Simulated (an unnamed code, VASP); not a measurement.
# CsPbBr3: VASP beside the unnamed code, part 2 of 2

Aim: how closely do two programs agree when they are given the same cell, functional and k mesh? The cell is taken from a series of runs on this material, whose earlier steps may have relaxed, scaled, displaced or heated it; both programs get it as it stands.

VASP 6.6.1 and the unnamed code.

So far: The starting structure; VASP: G0W0 gap, HSE06 form with 60 % exact exchange, screening 0.2078 1/A with an exact-exchange share of 0.6.

## Step 3: unnamed code: G0W0 gap, HSE06 form with 60 % exact exchange, screening 0.2078 1/A with an exact-exchange share of 0.6

Level of this step: the unnamed code beside VASP: G0W0 on Kohn-Sham DFT, plane waves, HSE06 form with 60 % exact exchange, screening 0.2078 1/A (unnamed code).

The unnamed code runs on its PAW soft_1 files.

The same cell, functional and mesh now go to the unnamed code, which takes its cutoff from its data sets.

Contents of input.yaml:

```yaml
crystal:
  lattice:
    - [5.94863082, 0.0, 0.0]
    - [0.0, 5.94863082, 0.0]
    - [0.0, 0.0, 5.94863082]
  atoms:
    - { symbol: Cs, position: [0.0, 0.0, 0.0] }
    - { symbol: Pb, position: [0.5, 0.5, 0.5] }
    - { symbol: Br, position: [0.5, 0.5, 0.0] }
    - { symbol: Br, position: [0.5, 0.0, 0.5] }
    - { symbol: Br, position: [0.0, 0.5, 0.5] }
kpoints:
  mp_grid: { grid: [2, 2, 2] }
hamiltonian:
  xc:
    exchange: pbe
    correlation: pbe
    exx: { coeff: 0.6, omega: 0.2078 }
  pseudopotentials: { kind: paw, paw: { folder: soft_1 } }
scf:
  occupations: { method: fixed }
gw:
  n_empty_bands: 878
  ecut_chi: 150.0
  qp_bands: [v2, c2]
  qp_kpoints: band_edges
  screening: { model: contour_deformation }
```

Run with:

```
$ dft run input.yaml --threads 3 --pin off --max-ram 92160MiB --backend cuda --events-out ev --progress --plain --runs-dir out --devices 1 --max-vram 13GiB
```

Numbers of over 12 decimals in the logs are rounded to 6 here.

Log:

```text
exact exchange: scf.exx.singularity resolves to wigner_seitz, which cuts the screened interaction at the faces of the exchange supercell's Wigner-Seitz cell, so that each pair interacts once, at the shortest of its separations (the periodic images that this leaves out come, for a point-like exchange hole, to about 0.002 eV on a filled level). The cut falls within the interaction's reach, and what an exchange supercel [...]
GPUs: using 1 of 1 available (devices: 1).
Engine: dft, x86_64-unknown-linux-gnu
Pseudopotentials: kind: paw
Pseudopotential: Cs, paw, valence charge 9, recommended cutoff 420 eV (normal), soft_1/Cs.paw
Pseudopotential: Pb, paw, valence charge 14, recommended cutoff 420 eV (normal), soft_1/Pb.paw
Pseudopotential: Br, paw, valence charge 7, recommended cutoff 420 eV (normal), soft_1/Br.paw
Functional definition: unnamed
  parameter a_1 = 0.6
  parameter omega_1 = 0.2078/angstrom
  exchange = pbe_x + (-a_1)*pbe_x_sr(omega_1) + a_1*exact_x_sr(omega_1)
  correlation = pbe_c
davidson cushion auto → on  (no smearing: the cushion is to keep the highest requested band from converging to the state above it; pin scf.eigensolver.cushion to override)
concurrent solve slots: 2 of 3 are kept, ahead of what memory takes: no pass of the eigensolver takes more rounds on 2
device memory: the entry about to start is reckoned to put 1.3 GiB on a device that reports 47.5 GiB free (of which the cap on the GPU budget leaves the run 13.0 GiB)
GPU FFT provider: cuFFT
GPU libraries: cuBLAS 13.8.2, cuFFT 12.4.0, cuSOLVER 12.3.4
Crystal: 5 atoms, lattice volume = 210.499 Å³
Basis set: ecut = 420 eV, 4067 PW (Γ)
Bands: 27, of which v1, the nominal top of the filled ones, is band 22 counted from 1 (21 counted from 0)
Symmetry: 48 space group operations
Space group: Pm-3m (ITA 221), of the structure as read, at distance tolerance 5.9e-5 Å
k-points: 4 of 8
Non-local potential: Cs, projectors of the file, l = 0: 3, l = 1: 2, l = 2: 2, l = 3: 2
Non-local potential: Pb, projectors of the file, l = 0: 2, l = 1: 2, l = 2: 2, l = 3: 1
Non-local potential: Br, projectors of the file, l = 0: 2, l = 1: 2, l = 2: 2
PAW form: soft (Blöchl's): semilocal exchange-correlation on the pseudo side does not see the compensation charge
PAW frozen core: Cs, regenerated for the run's functional, and the local potential with it (the file was generated under x = pbe(κ = 0.804, μ = 0.219515), c = pbe(β = 0.066725))
PAW frozen core: Pb, regenerated for the run's functional, and the local potential with it (the file was generated under x = pbe(κ = 0.804, μ = 0.219515), c = pbe(β = 0.066725))
PAW frozen core: Br, regenerated for the run's functional, and the local potential with it (the file was generated under x = pbe(κ = 0.804, μ = 0.219515), c = pbe(β = 0.066725))
PAW one-centre angular grid: Cs, 194 points (default); XC on 96 Gauss nodes
PAW one-centre angular grid: Pb, 590 points (default); XC on 64 Gauss nodes
PAW one-centre angular grid: Br, 110 points (default); XC on 64 Gauss nodes
Initial density: superposition of atomic densities (chi_scale 0.1, normalization cell, long waves kept (reshape's long-wave potential 0.01 eV rms))
Initial wavefunctions: pseudopotential atomic-orbital guess
GPU buffer pool allocated for 64000 grid points (all kernels)
GPU transforms: local potential and band sums: pruned to the plane-wave sphere, on 40×40×40
Functional: x = pbe(κ = 0.804, μ = 0.219515), c = pbe(β = 0.066725), warm-up for x = pbe(κ = 0.804, μ = 0.219515) + 0.6 (exact − pbe) at short range (hse, ω = 0.2078 Å⁻¹), c = pbe(β = 0.066725)
SCF iter   1: F=—  HF=-25936.156303 eV  |F-HF|=—  |Δ(HF+E_count)|=         —  Δρ=1.85e-2  dr2=1.94e0  ethr=1.00e-1  ⟨swp⟩=5.8  Hψ=309  notcnv=0
preconditioner: auto → none  [insulator: Δε(μ)=1.575 eV  Ē_g=12.500 eV  n_scr=26 (ndim 8)  ℏωp=16.6 eV  f_vac=0.013]
iter 2 solved again at ethr=3.99e-4 eV; its pass at ethr=4.41e-3 eV (dr2=1.76e-1 eV) is discarded
[...]
Frozen-core exchange: fock
SCF iter   1: F=—  HF=-25969.769852 eV  |F-HF|=—  |Δ(HF+E_count)|=         —  Δρ=7.33e-3  dr2=1.00e-1  ethr=1.27e-6  ⟨swp⟩=9.2  Hψ=666  notcnv=0
preconditioner: auto → none  [insulator: Δε(μ)=3.426 eV  Ē_g=11.216 eV  n_scr=26 (ndim 8)  ℏωp=13.1 eV  f_vac=0.060]
SCF iter   2: F=—  HF=-25969.723250 eV  |F-HF|=—  |Δ(HF+E_count)|=   4.66e-2  Δρ=2.76e-3  dr2=2.68e-2  ethr=1.27e-6  ⟨swp⟩=5.8  Hψ=453  notcnv=0
SCF iter   3: F=—  HF=-25969.806799 eV  |F-HF|=—  |Δ(HF+E_count)|=   8.35e-2  Δρ=1.79e-3  dr2=9.04e-3  ethr=1.27e-6  ⟨swp⟩=5.5  Hψ=468  notcnv=0
SCF iter   4: F=—  HF=-25969.803119 eV  |F-HF|=—  |Δ(HF+E_count)|=   3.68e-3  Δρ=1.67e-4  dr2=7.59e-4  ethr=1.27e-6  ⟨swp⟩=4.5  Hψ=373  notcnv=0
SCF iter   5: F=—  HF=-25969.806493 eV  |F-HF|=—  |Δ(HF+E_count)|=   3.37e-3  Δρ=2.80e-4  dr2=2.85e-4  ethr=1.45e-7  ⟨swp⟩=5.8  Hψ=440  notcnv=0  defer=1
SCF iter   6: F=-25969.806380 eV  HF=-25969.806381 eV  |F-HF|=1.46e-6  |Δ(HF+E_count)|=   1.12e-4  Δρ=2.96e-5  dr2=5.14e-5  ethr=1.45e-7  ⟨swp⟩=3.8  Hψ=341  notcnv=0
SCF 2 stopped early in 6 iterations: F = -25969.806380 eV  dr2 = 5.14e-5
  greatest PAW one-centre occupation: 0.984 electrons in one spin orbital (limit 2), on the Pb atom at site 1 (counted from 0), in its partial waves of l = 2
hybrid outer 1: dexx = +1.116e-1 eV, tail = 8.62e-4 eV
[...]
SCF iter   4: F=-25969.809293 eV  HF=-25969.809294 eV  |F-HF|=2.89e-8  |Δ(HF+E_count)|=   8.77e-7  Δρ=5.47e-6  dr2=5.10e-8  ethr=8.92e-10  ⟨swp⟩=5.5  Hψ=373  notcnv=0  defer=1
SCF 3 converged in 4 iterations: F = -25969.809293 eV  dr2 = 5.10e-8
hybrid outer 2: dexx = +2.130e-5 eV, tail = 1.31e-6 eV, Δε = 1.74e-2 eV (about 7.86e-4 eV left of the loop's levels)
GPU FFT provider: cuFFT
GPU libraries: cuBLAS 13.8.2, cuFFT 12.4.0, cuSOLVER 12.3.4
GPU buffer pool allocated for 64000 grid points (all kernels)
GPU transforms: local potential and band sums: pruned to the plane-wave sphere, on 40×40×40
Exchange kernel: α = 0.6000, screened, ω = 0.2078 Å⁻¹, Wigner–Seitz truncation, v(0) = 977.0677 eV·Å³, q-mesh 2×2×2, nearest image of the exchange supercell L = 11.90 Å, pair-density grid 30×30×30, without the augmentation charges, whose exchange is taken in its separable form by FFT convolution over the k-point mesh (sized by the pseudopotential files, 40×40×40 at the most), smooth part of the exact exchange by density-matrix convolution in up to 1.67 GiB of GPU memory as planned if the GPU has room (build and FFT work areas not counted)
Frozen-core exchange: fock
SCF iter   1: F=—  HF=-25969.809302 eV  |F-HF|=—  |Δ(HF+E_count)|=         —  Δρ=1.12e-5  dr2=1.74e-7  ethr=1.49e-8  ⟨swp⟩=3.8  Hψ=263  notcnv=0
preconditioner: auto → none  [insulator: Δε(μ)=3.489 eV  Ē_g=11.234 eV  n_scr=26 (ndim 8)  ℏωp=13.1 eV  f_vac=0.078]
iter 2 solved again at ethr=2.67e-11 eV; its pass at ethr=3.50e-10 eV (dr2=1.18e-8 eV) is discarded
SCF iter   2: F=-25969.809302 eV  HF=-25969.809302 eV  |F-HF|=5.17e-10  |Δ(HF+E_count)|=   5.29e-8  Δρ=4.04e-6  dr2=1.59e-8  ethr=2.67e-11  ⟨swp⟩=3.8  Hψ=587  notcnv=0  defer=1
SCF 4 converged in 2 iterations: F = -25969.809302 eV  dr2 = 1.59e-8
hybrid outer 3: dexx = +3.411e-8 eV, tail = 3.67e-8 eV, Δε = 3.76e-4 eV (about 7.61e-5 eV left of the loop's levels)
device memory: the entry about to start is reckoned to put 5.5 GiB on a device that reports 44.5 GiB free (of which the cap on the GPU budget leaves the run 13.0 GiB)
NSCF: frozen V_eff on 4 k-points
Exchange-term sweep: 0 of 4 (spin, k) points
Exchange-term sweep: 1 of 4 (spin, k) points
Exchange-term sweep: 2 of 4 (spin, k) points
Exchange-term sweep: 3 of 4 (spin, k) points
Exchange-term sweep: 4 of 4 (spin, k) points
G₀W₀ screening: q 1/4
[... further progress lines ...]
hybrid SCF converged: 3 outer / 12 inner (+5 warm-up), last move |dexx| = 3.41e-8 eV, tail = 3.67e-8 eV
Stability not checked: this state was not tested for a lower state beside it, because the functional holds exact exchange (a hybrid, or Hartree-Fock), whose exchange loop this test does not read (fock_operator; see scf.lower_state_search)
Free energy (F): -25969.809302 eV
Frozen-core exchange: fock
Harris-Foulkes:  -25969.809302 eV  (|F-HF|=5.17e-10)
Internal energy: -25969.809302 eV  (E = F + TS)
E sigma→0 (E₀):  -25969.809302 eV
Fermi energy:    2.129375 eV
--- Per-component energies (eV) ---
  E_band       = -398.481073
  E_kinetic    = 829.245403
  E_local      = -2594.461677  (includes V_loc(G=0)·N_el)
  E_nonlocal   = 481.107328
  E_hartree    = 963.694329
  E_xc         = -499.343976
  E_vxc        = -316.463422  (∫ρ·V_xc dr)
  E_exx        = -210.195520  (= α·E_x^exact, valence–valence)
  E_paw        = -22694.876742  (= ΣΔE_a)
  E_vpaw       = -304.905911  (= ΣTr[D̂ρ^β])
  E_aug_tail   = -0.000017  (compensation charges beyond the density's cutoff)
  E_ewald      = -2242.703825
  E_core_change = -2.274603  (= ΣΔE_core)
  E_smearing   = -0.000000  (= −TS)
  E_closure    = -0.000000  (closes the sum)
  Σ components = -25969.809302   (vs F -25969.809302, Δ=0.00e0)
--- Band table (eV) ---
  k-point 0: bands = [... 18 lower, -0.6489, -0.4909, -0.4909, -0.4909, 7.2191, 8.3939]
  k-point 1: bands = [... 18 lower, -0.7534, -0.6072, -0.6072, 0.3621, 6.7030, 8.7296]
  k-point 2: bands = [... 18 lower, -0.8704, -0.7596, -0.1161, 1.2813, 6.1823, 6.1823]
  k-point 3: bands = [... 18 lower, -0.1070, -0.1070, -0.1070, 2.1294, 5.6189, 5.6189]
  guard bands above this table: 3 of the run's 27 bands. The solve was not asked for them (output.publish_guard_bands: true or output.eigenvalues: true publishes all)
--- G₀W₀: contour deformation, 6 samples at zero and on the imaginary axis and 1 off it, 8 q-points, 878 empty bands' worth ---
  eigenvalues of the whole cell's RPA ε∞ on this k-mesh (on a slab, of 1 + 4πα/V) = 3.9087, 3.9087, 3.9087; static W/v taken at q = 0 is 0.255840
  bands read: the sum over 900 bands ends inside a degenerate multiplet in 1 slot, whose members it reads at an even weight; the widest, k=0: bands 900 to 902 (counted from 1) at 1/3 each
  gw.qp_kpoints: band_edges: 4 of 4 stored k-points solved, in 1 pass; an edge of the gap read off the rows below is read off those points alone
    ik  band        ε_KS         Σx   Σc(E_QP)       V_xc       Z   E_QP_lin       E_QP  E_QP is
     0    21     -0.4909   -19.2904     1.8535   -17.5374  0.8037    -0.3905    -0.3904  root
     0    22     -0.4909   -19.2904     1.8535   -17.5374  0.8037    -0.3905    -0.3904  root
     0    23      7.2191    -3.2940    -3.0354    -6.2039  0.8552     7.0938     7.0936  root
     0    24      8.3939    -2.9108    -2.9734    -5.8257  0.8553     8.3354     8.3353  root
     1    21     -0.6072   -19.0586     1.8801   -17.2676  0.8031    -0.5181    -0.5180  root
     1    22      0.3621   -19.8202     1.3300   -18.4563  0.8122     0.3282     0.3282  root
     1    23      6.7030    -8.2357    -3.4197   -11.7480  0.8279     6.7958     6.7956  root
     1    24      8.7296    -3.9305    -3.0949    -6.9471  0.8503     8.6514     8.6514  root
     2    21     -0.1161   -19.5263     1.8332   -17.7762  0.8056    -0.0330    -0.0328  root
     2    22      1.2813   -19.7417     1.0124   -18.5773  0.8183     1.1291     1.1295  root
     2    23      6.1823    -7.7374    -3.3406   -11.1719  0.8316     6.2763     6.2762  root
     2    24      6.1823    -7.7374    -3.3406   -11.1719  0.8316     6.2763     6.2762  root
     3    21     -0.1070   -19.5532     1.8346   -17.8028  0.8055    -0.0229    -0.0227  root
     3    22      2.1294   -19.7830     0.7638   -18.7765  0.8227     1.8861     1.8867  root
     3    23      5.6189    -7.0866    -3.2700   -10.4436  0.8356     5.7060     5.7059  root
     3    24      5.6189    -7.0866    -3.2700   -10.4436  0.8356     5.7060     5.7059  root
```

The job ended after 50 s (1 × NVIDIA H100 80GB HBM3 (shared by up to 6 runs) with 3 threads of AMD EPYC 7R13 (Zen 3), shared host; peak memory 2 GiB).

## Step 4: Side by side

Known differences besides the potentials themselves: exact exchange at q = 0 is treated differently, which shows on coarse meshes; VASP keeps PBE cores, the unnamed code makes them for the functional; fixed occupations in the unnamed code, narrow Gaussian smearing in VASP; the data sets hold 44 valence electrons in the unnamed code (on its PAW soft_1 files) and 46 in VASP; the cutoff is 420 eV in the unnamed code and 300 eV in VASP; the unnamed code integrates over frequency by contour deformation, VASP on a grid of NOMEGA points; the unnamed code's G0W0 levels solve the quasiparticle equation, VASP's are linearised. Total energies have different zeros and are not compared.

Both answers:

| quantity | unnamed code | VASP | difference |
| --- | --- | --- | --- |
| G0W0 gap on the mesh (eV) | 3.82 | 4.28 | -0.46 |
| Kohn-Sham gap under it (eV) | 3.49 | 3.54 | -0.05 |

VASP's log warns that its frequency grid doesn't suit quasiparticle energies on this mesh.

## Step 5: What came out

* difference in G0W0 gap on the mesh (G0W0 gap, HSE06 form with 60 % exact exchange, screening 0.2078 1/A with an exact-exchange share of 0.6): -0.46 eV

What this shows: The difference in G0W0 gap on the mesh is -0.46 eV (G0W0 gap, HSE06 form with 60 % exact exchange, screening 0.2078 1/A with an exact-exchange share of 0.6). The data sets hold unlike numbers of valence electrons (44 in the unnamed code and 46 in VASP), so part of the differences may come from the potentials. What causes the difference of the G0W0 gap, HSE06 form with 60 % exact exchange, screening 0.2078 1/A with an exact-exchange share of 0.6 pair stays open here. How closely two codes agree says nothing of how well the functional describes the real material.

## Going back to the frequency grid

The main run discussed here is from an earlier part, so its input isn't shown above.

One thing was left open. The log of VASP's G0W0 run says:

```text
 -----------------------------------------------------------------------------
|                                                                             |
|           W    W    AA    RRRRR   N    N  II  N    N   GGGG   !!!           |
|           W    W   A  A   R    R  NN   N  II  NN   N  G    G  !!!           |
|           W    W  A    A  R    R  N N  N  II  N N  N  G       !!!           |
|           W WW W  AAAAAA  RRRRR   N  N N  II  N  N N  G  GGG   !            |
|           WW  WW  A    A  R   R   N   NN  II  N   NN  G    G                |
|           W    W  A    A  R    R  N    N  II  N    N   GGGG   !!!           |
|                                                                             |
|     Automatic setting of frequency mesh for GW failed. Frequency mesh       |
|     properly not suitable for determining QP energies. Consider             |
|     increasing number of kpoints.                                           |
|                                                                             |
 -----------------------------------------------------------------------------
```

With NOMEGA = 64 and the range left to VASP, the grid reaches 340 eV, and near 10 eV its points lie 1.67 eV apart. Its first step, 1.72 eV, is too large beside a starting gap of 3.54 eV. The warning suggests more k points, but the grid itself can be refined on the same mesh. Unless CSHIFT is set, fewer frequencies also mean a wider broadening of the response, and a wide broadening shifts the quasiparticle levels.

The rerun takes more frequencies, sets the end of the grid's dense part (OMEGAMAX), and fixes CSHIFT so that grid and broadening can be tested one at a time. After a fresh ground state and empty bands, the GW step runs with these changes:

```diff
-NOMEGA = 64
+NOMEGA = 384
+MAXMEM = 1400
+OMEGAMAX = 30
+CSHIFT = 0.2
```

MAXMEM only caps each rank's memory. Started by `mpirun -np 17 vasp_std`, it gives these band edges in OUTCAR:

```text
 k-point   4 :       0.5000    0.5000    0.5000
  band No.  KS-energies  QP-energies   sigma(KS)   V_xc(KS)     V^pw_x(r,r')   Z            occupation Imag(sigma)
    ...
     23      -0.6229      -0.9866     -15.1077     -14.6642     -15.8745       0.8202       2.0000       0.0160
     24       2.9207       2.8741      -8.3572      -8.3012      -5.1294       0.8320       0.0000      -0.0338
```

One finer run alone wouldn't show convergence, so it is part of a series:

| run | NOMEGA | OMEGAMAX (eV) | CSHIFT (eV) | spacing near 10 eV (eV) | grid warning | gap (eV) |
| --- | --- | --- | --- | --- | --- | --- |
| first run | 64 | default | default | 1.67 | yes | 4.284 |
| the same again | 64 | default | default | 1.67 | yes | 4.284 |
| test | 192 | 30 | 0.4 | 0.31 | no | 3.871 |
| test | 192 | 30 | 0.2 | 0.31 | no | 3.868 |
| rerun | 384 | 30 | 0.2 | 0.15 | no | 3.861 |

Doubling the grid from 192 to 384 points moves the gap by 7 meV, and the warning is gone. Halving the broadening from 0.4 to 0.2 eV moves it by 4 meV. The rerun is thus converged in the frequency integration to about 0.02 eV. Differences are taken before rounding. The first run was on 1 × NVIDIA H100 80GB HBM3 (shared with other runs) with 1 MPI rank × 3 threads of AMD EPYC 7R13 (Zen 3), shared host. The new runs used another build of VASP 6.6.1, on 17 MPI ranks of AMD EPYC (Zen 4) in a virtual machine, shared host.

The quasiparticle gap on this mesh is 3.86 eV, not 4.28 eV: the first grid put it 0.42 eV (11 %) too high. The GW correction to the starting gap is +0.32 eV in place of +0.74 eV. Anything else that rests on VASP's first quasiparticle levels still carries the first grid's error. The reruns keep the bands, response cutoff and k mesh of the first, so they say nothing about convergence in those.

Beside the unnamed code, whose run is unchanged:

| quantity (eV) | unnamed code | VASP, first | VASP, rerun | difference, first | difference, rerun |
| --- | --- | --- | --- | --- | --- |
| G0W0 gap | 3.82 | 4.28 | 3.86 | -0.46 | -0.04 |

The two programs' G0W0 gaps were 0.46 eV apart, and now are 0.04 eV apart. Most of the first difference came from VASP's frequency grid.

[Lines on the potential files, build, host, timing and source positions are cut from VASP's logs without a mark.]

[Logs are printed without paths, hosts, clocks, repeated set-up lines and the standing remarks that a program may print on its own settings, such as how far it seeks lower states.]

[Hosts, paths, dates, database ids (printed as entryN), source tags and the programs' standing remarks are cut or masked in the printed files.]
